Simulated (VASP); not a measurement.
The system is Mg.

```
Mg
1.0
     3.21000    0.00000    0.00000
    -1.60500    2.77994    0.00000
     0.00000    0.00000    5.21304
Mg
2
Direct
  0.33333 0.66667 0.75000
  0.66667 0.33333 0.25000
```

| Item | Value |
| --- | --- |
| Program | VASP 6.6.1 |
| Task | relaxation of cell and atoms |
| Functional | LDA |
| Potentials or basis | VASP PAW LDA potentials, release 64 (Mg_sv) |
| Cutoff | 600 eV |
| k mesh | 16 × 16 × 8 |
| Occupations | gaussian, width 0.05 eV |
| Spin | no spin polarisation |

At the start: pressure -2.8 GPa; volume 23.26 Å³/atom.

Question: How do energy, volume and symmetry change on relaxing?

Answer: Over 7 steps the energy falls by 18.3 meV/atom and the volume is 21.33 Å³/atom (-8.3 %); space group P6_3/mmc (No. 194, to 0.1 Å) before and after.

Step by step:
| step | energy change (eV) | largest force (eV/Å) | pressure (GPa) | volume (Å³) |
| --- | --- | --- | --- | --- |
| 1 | 0.0000 | 0.0000 | -2.83 | 46.52 |
| 2 | -0.0329 | 0.0000 | -0.96 | 43.81 |
| 3 | -0.0364 | 0.0000 | -0.03 | 42.73 |
| 4 | -0.0364 | 0.0000 | 0.05 | 42.65 |
| 5 | -0.0366 | 0.0000 | 0.04 | 42.65 |
| 6 | -0.0366 | 0.0000 | 0.04 | 42.65 |
| 7 | -0.0366 | 0.0000 | 0.04 | 42.65 |

Final structure:
```xyz
2
Lattice="3.1292 0.0000 0.0000 -1.5646 2.7099 0.0000 0.0000 0.0000 5.0298" Properties=species:S:1:pos:R:3 pbc="T T T"
Mg    0.0000    1.8066    3.7724
Mg    1.5646    0.9033    1.2575
```

Caveat: the cutoff is under 1.25 times the usual one of these potentials, so pressure, stress and relaxed cells hold a basis-set (Pulay) error.

Follow-up:

A setting needs another look in the VASP run above. ENCUT = 600 eV leaves little margin over the default cutoff (ENMAX) of the Mg_sv potential. An incomplete basis shows most in the stress, where it acts as a false pressure (Pulay stress), and so also in a relaxed cell. The usual choice for stresses is about 1.3 times the largest ENMAX.

The run was repeated with this line in the INCAR, and nothing else changed:

```
ENCUT = 650
```

|  | first run | second run |
| --- | --- | --- |
| relaxed volume per atom (Å³) | 21.33 | 21.25 |
| relaxed length of the first cell vector (Å) | 3.129 | 3.125 |
| relaxed length of the third cell vector (Å) | 5.030 | 5.025 |

Here the values hardly move, which could only be known by checking.

Both runs used VASP 6.6.1, the later one in a build with local bug fixes that don't change this comparison. The second took 259 s on one core of an Intel Xeon 6975P-C, on a shared host.

The calculation was started with:

```sh
cat potpaw_LDA.64/Mg_sv/POTCAR > POTCAR
mpirun -np 1 vasp_std > vasp.out
```
